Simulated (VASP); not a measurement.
# Eu3AlGa (Pm-3m) in VASP: single point with PBE

Aim: the single point of Eu3AlGa with PBE.

Program: VASP 6.6.1. These are calculated values, not measurements. Logs are shortened: lines on timing, memory, paths and dates and some standing lists are left out, and cuts for length are marked.

**1. The cell of the first run**

The structure is cubic, space group Pm-3m (No. 221). Conventional cell: a = 5.061 Å, b = 5.061 Å, c = 5.061 Å, α = 90.00°, β = 90.00°, γ = 90.00°. Eu (site symmetry 4/mmm) has 2 Ga at 2.53 Å within 3.3 Å. Al (site symmetry m-3m) has 12 Eu at 3.58 Å and 8 Ga at 4.38 Å within 4.7 Å. Within 3.3 Å of Ga (site symmetry m-3m) lie 6 Eu at 2.53 Å.

The cell was built from a structure type or drawn by symmetry, and may not be a known phase.

**2. Single point, PBE, collinear spin, ferromagnetic start**

INCAR reads:

```
SYSTEM = Eu3AlGa
ALGO     = Normal         ! electronic algorithm
EDIFF    = 1E-6           ! SCF threshold, eV
ENCUT    = 520            ! plane-wave cutoff, eV
GGA      = PE             ! functional
ISIF     = 2              ! what is computed and relaxed
ISMEAR   = 0              ! smearing method
ISPIN    = 2              ! spin polarisation
LASPH    = .True.         ! aspherical terms in the spheres
LCHARG   = .False.        ! write CHGCAR
LMAXMIX  = 6              ! l up to which the mixer works
LORBIT   = 11             ! projections on sites
LREAL    = .False.        ! projectors in reciprocal space
LWAVE    = .False.        ! write WAVECAR
MAGMOM   = 7 7 7 0 0      ! initial moments
NBANDS   = 46             ! bands
NELM     = 150            ! most SCF steps
PREC     = Accurate       ! precision mode
SIGMA    = 0.1            ! smearing width, eV
```

KPOINTS reads:

```
k-points
0
Gamma
  4 4 4
  0 0 0
```

POSCAR reads:

```
Eu3AlGa
1.0
    5.0608941300      0.0000000000      0.0000000000
    0.0000000000      5.0608941300      0.0000000000
    0.0000000000      0.0000000000      5.0608941300
Eu Al Ga
3 1 1
Direct
    0.0000000000      0.5000000000      0.5000000000
    0.5000000000      0.0000000000      0.5000000000
    0.5000000000      0.5000000000      0.0000000000
    0.0000000000      0.0000000000      0.0000000000
    0.5000000000      0.5000000000      0.5000000000
```

Potentials or basis: VASP PAW PBE potentials, release 64 (Eu, Al, Ga_d).

Launch:

```console
> cat potpaw_PBE.64/Eu/POTCAR potpaw_PBE.64/Al/POTCAR potpaw_PBE.64/Ga_d/POTCAR > POTCAR
> mpirun -np 1 vasp_std > vasp.out
```

OUTCAR:

```text
SYSTEM = Eu3AlGa
   EDIFF = 1E-6
   ENCUT = 520
   GGA = PE
   ISIF = 2
   ISMEAR = 0
   ISPIN = 2
   LASPH = .True.
   LORBIT = 11
   LREAL = .False.
   NELM = 150
   PREC = Accurate

 ion  position               nearest neighbor table
   1  0.000  0.500  0.500-   5 2.53   5 2.53
   2  0.500  0.000  0.500-   5 2.53   5 2.53
   3  0.500  0.500  0.000-   5 2.53   5 2.53
   4  0.000  0.000  0.000-
   5  0.500  0.500  0.500-   1 2.53   2 2.53   3 2.53   3 2.53   2 2.53   1 2.53

  LATTYP: Found a simple cubic cell.
 ALAT       =     5.0608941300

  Lattice vectors:

 A1 = (   5.0608941300,   0.0000000000,   0.0000000000)
 A2 = (   0.0000000000,   5.0608941300,   0.0000000000)
 A3 = (   0.0000000000,   0.0000000000,   5.0608941300)

Analysis of symmetry for initial positions (statically):
=====================================================================
 Subroutine PRICEL returns:
 Original cell was already a primitive cell.

 Routine SETGRP: Setting up the symmetry group for a
 simple cubic supercell.

 Subroutine GETGRP returns: Found 48 space group operations
 (whereof 48 operations were pure point group operations)
 out of a pool of 48 trial point group operations.

The static configuration has the point symmetry O_h .

Analysis of symmetry for dynamics (positions and initial velocities):
=====================================================================
 Subroutine PRICEL returns:
 Original cell was already a primitive cell.

 Routine SETGRP: Setting up the symmetry group for a
 simple cubic supercell.

 Subroutine GETGRP returns: Found 48 space group operations
 (whereof 48 operations were pure point group operations)
 out of a pool of 48 trial point group operations.

The dynamic configuration has the point symmetry O_h .

Analysis of structural, dynamic, and magnetic symmetry:
=====================================================================
 Subroutine PRICEL returns:
 Original cell was already a primitive cell.

 Routine SETGRP: Setting up the symmetry group for a
 simple cubic supercell.

 Subroutine GETGRP returns: Found 48 space group operations
 (whereof 48 operations were pure point group operations)
 out of a pool of 48 trial point group operations.

The overall configuration has the point symmetry O_h .

 Subroutine INISYM returns: Found 48 space group operations
 (whereof 48 operations are pure point group operations),
 and found     1 'primitive' translations

----------------------------------------------------------------------------------------

                                     Primitive cell

  volume of cell :     129.6229

  direct lattice vectors                    reciprocal lattice vectors
     5.060894130  0.000000000  0.000000000     0.197593543  0.000000000  0.000000000
     0.000000000  5.060894130  0.000000000     0.000000000  0.197593543  0.000000000
     0.000000000  0.000000000  5.060894130     0.000000000  0.000000000  0.197593543

  length of vectors
     5.060894130  5.060894130  5.060894130     0.197593543  0.197593543  0.197593543

  position of ions in fractional coordinates (direct lattice)
     0.000000000  0.500000000  0.500000000
     0.500000000  0.000000000  0.500000000
     0.500000000  0.500000000  0.000000000
     0.000000000  0.000000000  0.000000000
     0.500000000  0.500000000  0.500000000

  ion indices of the primitive-cell ions
   primitive index   ion index
                 1           1
                 2           2
                 3           3
                 4           4
                 5           5

----------------------------------------------------------------------------------------

 KPOINTS: k-points

Automatic generation of k-mesh.
 Grid dimensions read from file:
 generate k-points for:    4    4    4

 Generating k-lattice:

  Cartesian coordinates                     Fractional coordinates (reciprocal lattice)
     0.049398386  0.000000000  0.000000000     0.250000000  0.000000000  0.000000000
     0.000000000  0.049398386  0.000000000     0.000000000  0.250000000  0.000000000
     0.000000000  0.000000000  0.049398386     0.000000000  0.000000000  0.250000000

  Length of vectors
     0.049398386  0.049398386  0.049398386

  Shift w.r.t. Gamma in fractional coordinates (k-lattice)
     0.000000000  0.000000000  0.000000000

 Subroutine IBZKPT returns following result:
 ===========================================

 Found     10 irreducible k-points:

 Following reciprocal coordinates:
            Coordinates               Weight
  0.000000  0.000000  0.000000      1.000000
  0.250000  0.000000  0.000000      6.000000
  0.500000  0.000000  0.000000      3.000000
  0.250000  0.250000  0.000000     12.000000
  0.500000  0.250000  0.000000     12.000000
  0.500000  0.500000  0.000000      3.000000
  0.250000  0.250000  0.250000      8.000000
  0.500000  0.250000  0.250000     12.000000
  0.500000  0.500000  0.250000      6.000000
  0.500000  0.500000  0.500000      1.000000
   k-points           NKPTS =     10   k-points in BZ     NKDIM =     10   number of bands    NBANDS=     46
   number of dos      NEDOS =    301   number of ions     NIONS =      5
   total plane-waves  NPLWV =  64000
   dimension x,y,z NGX =    40 NGY =   40 NGZ =   40
   dimension x,y,z NGXF=    80 NGYF=   80 NGZF=   80
   ions per type =               3   1   1
   NGX,Y,Z   is equivalent  to a cutoff of  13.14, 13.14, 13.14 a.u.
   NGXF,Y,Z  is equivalent  to a cutoff of  26.28, 26.28, 26.28 a.u.
 SYSTEM =  Eu3AlGa
   PREC   = accura    normal or accurate (medium, high low for compatibility)
   ISTART =      0    job   : 0-new  1-cont  2-samecut
   ICHARG =      2    charge: 1-file 2-atom 10-const
   ISPIN  =      2    spin polarized calculation?
   LNONCOLLINEAR =      F non collinear calculations
   LSORBIT =      F    spin-orbit coupling
   LASPH  =      T    aspherical Exc in radial PAW
   ENCUT  =  520.0 eV  38.22 Ry    6.18 a.u.   9.41  9.41  9.41*2*pi/ulx,y,z
   NELM   =    150;   NELMIN=  2; NELMDL= -5     # of ELM steps
   EDIFF  = 0.1E-05   stopping-criterion for ELM
   LREAL  =      F    real-space projection
   EDIFFG = 0.1E-04   stopping-criterion for IOM
   NSW    =      0    number of steps for IOM
   IBRION =     -1    ionic relax: 0-MD 1-quasi-New 2-CG
   NFREE  =      0    steps in history (QN), initial steepest desc. (CG)
   ISIF   =      2    stress and relaxation
   ISYM   =      2    0-nonsym 1-usesym 2-fastsym
   POTIM  = 0.5000    time-step for ionic-motion
   TEBEG  =    0.0;   TEEND  =   0.0 temperature during run
   PSTRESS=    0.0 pullay stress
   NELECT =      67.0000    total number of electrons
   NUPDOWN=      -1.0000    fix difference up-down
   EMIN   =  10.00;   EMAX   =-10.00  energy-range for DOS
   EFERMI =   0.00;   METHOD = LEGACY
   ISMEAR =     0;   SIGMA  =   0.10  broadening in eV -4-tet -1-fermi 0-gaus
   EFERMI_NEDOS =   21; number of points for ismear=-14 and -15
   IALGO  =     38    algorithm
   IMIX   =      4    mixing-type and parameters
     AMIX     =   0.40;   BMIX     =  1.00
     AMIX_MAG =   1.60;   BMIX_MAG =  1.00
  volume/ion in A,a.u.               =      25.92       174.95
  Fermi-wavevector in a.u.,A,eV,Ry     =   1.313830  2.482779 23.485687  1.726149
  Thomas-Fermi vector in A             =   2.444125
   LORBIT       =     11    0 simple, 1 ext, 2 COOP (PROOUT), +10 PAW based schemes
   GGA     = PE    functional components
   LHFCALC =     F    Hartree Fock is set to
   AEXX    =    0.0000 exact exchange contribution
   IVDW    =     0    specifies the selected vdW correction
   LEPSILON=     F    determine dielectric tensor
   LRPA    =     F    only Hartree local field effects (RPA)
 spin polarized calculation
 Gauss-broadening in eV      SIGMA  =   0.10
  energy-cutoff  :      520.00
  volume of cell :      129.62
 maximum number of plane-waves:      3532
 NGX is ok and might be reduce to    40
   NGX = 19   NGY = 19   NGZ = 19

 number of electron      67.0000034 magnetization      22.7440659

 Free energy of the ion-electron system (eV)
  ---------------------------------------------------
  ext. energy  EPLUGINS =         0.00000000
  ---------------------------------------------------
  free energy    TOTEN  =       -37.79119900 eV

  energy without entropy =      -37.73442585  energy(sigma->0) =      -37.76281243

 E-fermi :   3.7929     XC(G=0): -10.0965

 val. band max:        3.7887119893   @ k =   0.5000   0.5000   0.5000
 cond. band min:       3.7942523024   @ k =   0.5000   0.2500   0.0000
 fundamental gap:      0.0055403131
 Fermi energy:         3.7928717342

 spin component 1

 k-point     1 :       0.0000    0.0000    0.0000
  band No.  band energies     occupation
      1     -37.4818      1.00000
      2     -37.3706      1.00000
      3     -37.3706      1.00000
      4     -16.8111      1.00000
      5     -16.8111      1.00000
      6     -16.8111      1.00000
[... 469 lines left out ...]
     44       3.7887      0.52346
     45       3.7887      0.52346
 Fermi energy:         3.7928717342

 spin component 2

 k-point     1 :       0.0000    0.0000    0.0000
  band No.  band energies     occupation
      1     -34.3821      1.00000
      2     -34.2451      1.00000
      3     -34.2451      1.00000
      4     -14.6113      1.00000
      5     -14.6113      1.00000
      6     -14.6113      1.00000
[... 469 lines left out ...]
     44       8.2676      0.00000
     45       8.2768      0.00000
 [bands above 45 left out]

------------------------ aborting loop because EDIFF is reached ----------------------------------------

  FORCE on cell =-STRESS in cart. coord.  units (eV):
  Direction    XX          YY          ZZ          XY          YZ          ZX
  --------------------------------------------------------------------------------------
  -------------------------------------------------------------------------------------
  Total       14.5182194     14.5182194     14.5182194      0.0000000      0.0000000      0.0000000
  in kB      179.4494705    179.4494705    179.4494705      0.0000000      0.0000000      0.0000000
  external PRESSURE =     179.4494705 kB  Pullay stress =       0.0000000 kB

 VOLUME and BASIS-vectors are now :
 -----------------------------------------------------------------------------
  energy-cutoff  :      520.00
  volume of cell :      129.62
      direct lattice vectors                 reciprocal lattice vectors
     5.060894130  0.000000000  0.000000000     0.197593543  0.000000000  0.000000000
     0.000000000  5.060894130  0.000000000     0.000000000  0.197593543  0.000000000
     0.000000000  0.000000000  5.060894130     0.000000000  0.000000000  0.197593543

 POSITION                                       TOTAL-FORCE (eV/Angst)
 -----------------------------------------------------------------------------------
      0.00000      2.53045      2.53045         0.000000      0.000000      0.000000
      2.53045      0.00000      2.53045         0.000000      0.000000      0.000000
      2.53045      2.53045      0.00000         0.000000      0.000000      0.000000
      0.00000      0.00000      0.00000         0.000000      0.000000      0.000000
      2.53045      2.53045      2.53045         0.000000      0.000000      0.000000
 -----------------------------------------------------------------------------------
    total drift:                               -0.000000     -0.000000     -0.000000

  FREE ENERGIE OF THE ION-ELECTRON SYSTEM (eV)
  ---------------------------------------------------
  free  energy   TOTEN  =       -37.7911989964 eV

  energy  without entropy=      -37.7344258545  energy(sigma->0) =      -37.76281243

 total charge

# of ion       s       p       d       f       tot
--------------------------------------------------
    1        2.081   5.718   0.599   6.523  14.921
    2        2.081   5.718   0.599   6.523  14.921
    3        2.081   5.718   0.599   6.523  14.921
    4        0.453   0.295   0.000   0.000   0.749
    5        1.179   1.076   9.996   0.000  12.251
--------------------------------------------------
tot          7.875  18.525  11.792  19.570  57.762

 magnetization (x)

# of ion       s       p       d       f       tot
--------------------------------------------------
    1       -0.003  -0.060   0.256   6.490   6.683
    2       -0.003  -0.060   0.256   6.490   6.683
    3       -0.003  -0.060   0.256   6.490   6.683
    4       -0.019   0.055   0.000   0.000   0.036
    5       -0.017   0.190   0.062   0.000   0.235
--------------------------------------------------
tot         -0.044   0.065   0.828  19.471  20.320
```

Wall time 18 min (1 thread of Intel Xeon Platinum 8375C at 2.90GHz (Ice Lake), shared host); peak memory 0.37 GiB.

Results:

```yaml
Free_energy: -37.7912 eV
Pressure: 17.9 GPa
Net_moment: 22.74 μB per cell
Site_moments: Eu +6.68; Al +0.04; Ga +0.23 μB
Valence_electrons_inside_the_program's_atomic_spheres: Eu 14.92; Al 0.75; Ga 12.25
```

Caveat: the highest band isn't always empty, so the run may have too few bands; the cell stands under pressure; spin-orbit coupling is left out, which moves the levels of the heavy elements; semilocal functionals describe open f shells poorly, which spoils levels, moments and volumes. The state reached can hang on the start; a lower one may exist.

Checking the settings:

There is a warning in the output of the VASP run above:

```
Your highest band is occupied at some k-points! Unless you are
performing a calculation for an insulator or semiconductor, without
unoccupied bands, you have included TOO FEW BANDS!! Please increase
the parameter NBANDS in file INCAR to ensure that the highest band
is unoccupied at all k-points. It is always recommended to include
a few unoccupied bands to accelerate the convergence of
molecular-dynamics runs (even for insulators or semiconductors),
since the presence of unoccupied bands improves wavefunction
prediction and helps to suppress 'band-crossings'.
```

With 46 bands the highest one wasn't always empty. A run without an empty band can't tell whether further states should be occupied, and if they should, its results are off.

The run was repeated with this line in the INCAR, and nothing else changed:

```
NBANDS = 65
```

The warning no longer appears.

|  | first run | second run |
| --- | --- | --- |
| energy per atom, σ → 0 (eV) | -7.5526 | -7.5526 |
| pressure (GPa) | 17.94 | 17.87 |
| size of the cell's net moment (μB) | 22.74 | 22.75 |

Here the values hardly move, which could only be known by checking.

Both runs used VASP 6.6.1, the later one in a build with local bug fixes. The second took 294 s on one core of an Intel Xeon Platinum 8375C, on a shared host.
